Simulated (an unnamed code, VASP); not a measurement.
# GaP in two plane-wave programs, part 2 of 2

Aim: how closely do two programs agree when they are given the same cell, functional and k mesh?

VASP 6.6.1 and the unnamed code.

So far: Set-up; VASP: G0W0 gap, PBE.

## Step 3: unnamed code: G0W0 gap, PBE

Level of this step: the unnamed code beside VASP: G0W0 on Kohn-Sham DFT, plane waves, PBE, G0W0 (unnamed code).

The unnamed code runs on its default PAW (the set named soft_2) files.

The same cell, functional and mesh now go to the unnamed code, which takes its cutoff from its data sets.

Input file input.yaml:

```yaml
crystal:
  lattice:
    - [0.0, 2.72525, 2.72525]
    - [2.72525, 0.0, 2.72525]
    - [2.72525, 2.72525, 0.0]
  atoms:
    - { symbol: Ga, position: [0.0, 0.0, 0.0] }
    - { symbol: P, position: [0.25, 0.25, 0.25] }
hamiltonian:
  xc: pbe
  pseudopotentials: { kind: paw }
kpoints:
  mp_grid: { grid: [4, 4, 4] }
scf:
  occupations: { method: fixed }
gw:
  n_empty_bands: 119
  ecut_chi: 120.0
  qp_bands: [v2, c2]
  qp_kpoints: band_edges
  screening: { model: contour_deformation }
```

Run with:

```console
$ dft run input.yaml --threads 4 --pin off --max-ram 9216MiB --backend cpu --events-out ev --progress --plain --runs-dir out
```

Numbers of over 12 decimals in the logs are rounded to 6 here.

Log:

```text
Engine: dft, x86_64-unknown-linux-gnu
Pseudopotentials: kind: paw
Pseudopotential: Ga, paw, valence charge 13, recommended cutoff 420 eV (normal), Ga.paw
Pseudopotential: P, paw, valence charge 5, recommended cutoff 420 eV (normal), P.paw
Functional definition: PBE
  parameter kappa = 0.804
  parameter beta = 0.066725
  exchange = pbe_x(kappa = kappa, mu = beta*pi^2/3)
  correlation = pbe_c(beta = beta)
Crystal: 2 atoms, lattice volume = 40.481 Å³
Basis set: ecut = 420 eV, 749 PW (Γ)
Bands: 13, of which v1, the nominal top of the filled ones, is band 9 counted from 1 (8 counted from 0)
Symmetry: 24 space group operations
Space group: F-43m (ITA 216), of the structure as read, at distance tolerance 3.4e-5 Å
k-points: 8 of 64 (time reversal used)
Non-local potential: Ga, projectors of the file, l = 0: 2, l = 1: 2, l = 2: 3, l = 3: 1
Non-local potential: P, projectors of the file, l = 0: 2, l = 1: 2, l = 2: 2
PAW form: soft (Blöchl's): semilocal exchange-correlation on the pseudo side does not see the compensation charge
PAW one-centre angular grid: Ga, 590 points (default); XC on 64 Gauss nodes
PAW one-centre angular grid: P, 110 points (default); XC on 64 Gauss nodes
Initial density: superposition of atomic densities (neutral atoms: chi_scale 0, normalization atom), corrected by the library's trained network
Initial wavefunctions: pseudopotential atomic-orbital guess
Functional: x = pbe(κ = 0.804, μ = 0.219515), c = pbe(β = 0.066725)
SCF iter   1: F=—  HF=-4539.409009 eV  |F-HF|=—  |Δ(HF+E_count)|=         —  Δρ=1.83e-3  dr2=8.23e-4  ethr=1.77e-3  ⟨swp⟩=5.0  Hψ=552  notcnv=0  defer=13
preconditioner: auto → none  [insulator: Δε(μ)=1.644 eV  Ē_g=15.445 eV  n_scr=14 (ndim 8)  ℏωp=24.8 eV  f_vac=0.011  ε∞_Penn≈3.6]
SCF iter   2: F=—  HF=-4539.408137 eV  |F-HF|=—  |Δ(HF+E_count)|=   8.72e-4  Δρ=8.44e-4  dr2=1.66e-4  ethr=4.57e-6  ⟨swp⟩=2.8  Hψ=275  notcnv=0  defer=12
SCF iter   3: F=—  HF=-4539.408041 eV  |F-HF|=—  |Δ(HF+E_count)|=   9.56e-5  Δρ=3.05e-4  dr2=1.91e-5  ethr=9.21e-7  ⟨swp⟩=2.0  Hψ=192  notcnv=0  defer=12
SCF iter   4: F=—  HF=-4539.408057 eV  |F-HF|=—  |Δ(HF+E_count)|=   1.59e-5  Δρ=1.28e-4  dr2=3.40e-6  ethr=1.06e-7  ⟨swp⟩=2.5  Hψ=137  notcnv=0  defer=8
SCF iter   5: F=—  HF=-4539.408063 eV  |F-HF|=—  |Δ(HF+E_count)|=   5.77e-6  Δρ=2.99e-5  dr2=1.96e-7  ethr=1.89e-8  ⟨swp⟩=2.9  Hψ=175  notcnv=0  defer=9
SCF iter   6: F=-4539.408063 eV  HF=-4539.408063 eV  |F-HF|=4.38e-9  |Δ(HF+E_count)|=   8.71e-8  Δρ=9.97e-6  dr2=1.94e-8  ethr=5.56e-10  ⟨swp⟩=6.4  Hψ=528  notcnv=0
SCF 1 converged in 6 iterations: F = -4539.408063 eV  dr2 = 1.94e-8
  greatest PAW one-centre occupation: 0.994 electrons in one spin orbital (limit 2), on the Ga atom at site 0 (counted from 0), in its partial waves of l = 2
NSCF: frozen V_eff on 8 k-points
G₀W₀ screening: q 1/8
G₀W₀ screening: q 2/8 (q-point 5)
G₀W₀ screening: q 3/8 (q-point 6)
G₀W₀ screening: q 4/8 (q-point 2)
G₀W₀ screening: q 5/8 (q-point 4)
G₀W₀ screening: q 6/8 (q-point 8)
G₀W₀ screening: q 7/8 (q-point 3)
G₀W₀ screening: q 8/8 (q-point 7)
G₀W₀ self-energy: k 1/6
G₀W₀ self-energy: k 2/6
G₀W₀ self-energy: k 3/6
G₀W₀ self-energy: k 4/6
G₀W₀ self-energy: k 5/6
G₀W₀ self-energy: k 6/6
NSCF: frozen V_eff on 1 k-points
SCF converged after 6 iterations
Free energy (F): -4539.408063 eV
Harris-Foulkes:  -4539.408063 eV  (|F-HF|=4.38e-9)
Internal energy: -4539.408063 eV  (E = F + TS)
E sigma→0 (E₀):  -4539.408063 eV
Fermi energy:    7.131628 eV
--- Per-component energies (eV) ---
  E_band       = -57.820638
  E_kinetic    = 186.778748
  E_local      = -2201.177298  (includes V_loc(G=0)·N_el)
  E_nonlocal   = 459.085496
  E_hartree    = 1018.098864
  E_xc         = -130.813253
  E_vxc        = -119.085699  (∫ρ·V_xc dr)
  E_paw        = -2558.735572  (= ΣΔE_a)
  E_vpaw       = -419.612490  (= ΣTr[D̂ρ^β])
  E_aug_tail   = -0.000104  (compensation charges beyond the density's cutoff)
  E_ewald      = -1312.644944
  E_smearing   = -0.000000  (= −TS)
  E_closure    = 0.000000  (closes the sum)
  Σ components = -4539.408063   (vs F -4539.408063, Δ=0.00e0)
--- Band table (eV; the first three rows and the last of 8) ---
  k-point 0: bands = [... 5 lower, -5.3690, 7.1316, 7.1316, 7.1316, 8.9509, 10.9864, 10.9864, 10.9864]
  k-point 1: bands = [... 5 lower, -4.5925, 3.2440, 6.4645, 6.4645, 9.2706, 11.8439, 11.8439, 13.4732]
  k-point 2: bands = [... 5 lower, -3.2973, 0.4779, 6.0070, 6.0070, 8.7872, 11.8176, 11.8176, 15.3976]
  k-point 7: bands = [... 5 lower, -2.2986, 0.5580, 3.5434, 3.6948, 11.8190, 11.9815, 13.2063, 13.2586]
--- G₀W₀: contour deformation, 6 samples at zero and on the imaginary axis and 2 off it, 64 q-points, 119 empty bands' worth ---
  eigenvalues of the whole cell's RPA ε∞ on this k-mesh (on a slab, of 1 + 4πα/V) = 18.1358, 18.1358, 18.1358; static W/v taken at q = 0 is 0.055140
  bands read: the sum over 128 bands ends inside a degenerate multiplet in 2 slots, whose members it reads at an even weight; the widest, k=0: bands 127 to 129 (counted from 1) at 2/3 each
  gw.qp_kpoints: band_edges: 6 of 8 stored k-points solved, in 1 pass; an edge of the gap read off the rows below is read off those points alone
    valence top: of the k-points left out ik 5 came nearest to being solved in a further pass, in band 9 (counted from 1, as in the quasiparticle table): it holds the edge there only if its correction is more favourable than any solved in that band by at least 1.209 eV; those differ by 0.108 eV
    conduction bottom: of the k-points left out ik 4 came nearest to being solved in a further pass, in band 10 (counted from 1, as in the quasiparticle table): it holds the edge there only if its correction is more favourable than any solved in that band by at least 0.810 eV; those differ by 0.421 eV
    ik  band        ε_KS         Σx   Σc(E_QP)       V_xc       Z   E_QP_lin       E_QP  E_QP is
     0     8      7.1316   -17.4010     1.4911   -15.3972  0.7649     6.6159     6.6189  root
     0     9      7.1316   -17.4010     1.4911   -15.3972  0.7649     6.6159     6.6189  root
     0    10      8.9509   -10.4869    -4.4239   -15.2509  0.7754     9.2924     9.2910  root
     0    11     10.9864    -7.3573    -4.4696   -12.0189  0.7740    11.1791    11.1783  root
     1     8      6.4645   -16.8948     1.6379   -14.7184  0.7622     5.9222     5.9260  root
     1     9      6.4645   -16.8948     1.6379   -14.7184  0.7622     5.9222     5.9260  root
     1    10      9.2706    -8.9947    -4.2835   -13.5195  0.7781     9.5126     9.5118  root
     1    11     11.8439    -7.3997    -4.7064   -12.3000  0.7600    12.0381    12.0378  root
     2     8      6.0070   -16.7865     1.8232   -14.3988  0.7587     5.4380     5.4425  root
     2     9      6.0070   -16.7865     1.8232   -14.3988  0.7587     5.4380     5.4425  root
     2    10      8.7872    -9.1518    -4.1315   -13.4945  0.7811     8.9989     8.9984  root
     2    11     11.8176    -6.9471    -4.6610   -11.7604  0.7629    11.9703    11.9699  root
     3     8      5.4394   -16.3264     1.9342   -13.8093  0.7551     4.8504     4.8565  root
     3     9      5.4394   -16.3264     1.9342   -13.8093  0.7551     4.8504     4.8565  root
     3    10      9.2883    -7.4163    -4.0789   -11.5859  0.7839     9.3791     9.3789  root
     3    11     10.8362    -7.7763    -4.5194   -12.4258  0.7695    10.9666    10.9665  root
     6     8      4.4358   -16.1292     2.3500   -13.1582  0.7421     3.8070     3.8149  root
     6     9      4.4358   -16.1292     2.3500   -13.1582  0.7421     3.8070     3.8149  root
     6    10      8.7605    -6.7647    -3.8880   -10.5714  0.7917     8.6793     8.6792  root
     6    11      8.9346    -7.7768    -4.0081   -11.8723  0.7842     9.0220     9.0219  root
     7     8      3.5434   -15.8077     2.5822   -12.5791  0.7316     2.8927     2.8971  root
     7     9      3.6948   -15.0892     2.3863   -12.0852  0.7316     3.0692     3.0771  root
     7    10     11.8190    -7.2995    -4.4610   -11.7704  0.7637    11.8289    11.8289  root
     7    11     11.9815    -8.8360    -5.1011   -14.2934  0.7435    12.3372    12.3379  root
```

The job ended after 5.4 s (4 threads of Intel Xeon Platinum 8375C at 2.90GHz (Ice Lake), shared host; peak memory 0.51 GiB; 16 s of CPU time).

## Step 4: Side by side

Known differences besides the potentials themselves: the two programs' PAW sets differ in cores and partial waves; the cutoff is 420 eV in the unnamed code and 430 eV in VASP; VASP leaves aspherical gradient terms in its spheres out (LASPH is not set), the unnamed code keeps them; the unnamed code integrates over frequency by contour deformation, VASP on a grid of NOMEGA points. Total energies have different zeros and are not compared.

Both answers:

```
                 quantity  unnamed  VASP  difference
G0W0 gap on the mesh (eV)    2.06  2.08       -0.02
    PBE gap under it (eV)    1.63  1.62        0.00
```

## Step 5: Results

```
difference in G0W0 gap on the mesh (G0W0 gap, PBE) : -0.018 eV
```

In words: The difference in G0W0 gap on the mesh is -0.018 eV (G0W0 gap, PBE), within the 0.15 eV picked in this series as the mark of a large difference. Such differences can come from data sets, numerical settings and the points named under the comparisons, not from the functional's error against experiment.

[Lines on the potential files, build, host, timing and source positions are cut from VASP's logs without a mark.]

[Logs are printed without paths, hosts, clocks, repeated set-up lines and the standing remarks that a program may print on its own settings, such as how far it seeks lower states.]

[Hosts, paths, dates, database ids (printed as entryN), source tags and the programs' standing remarks are cut or masked in the printed files.]
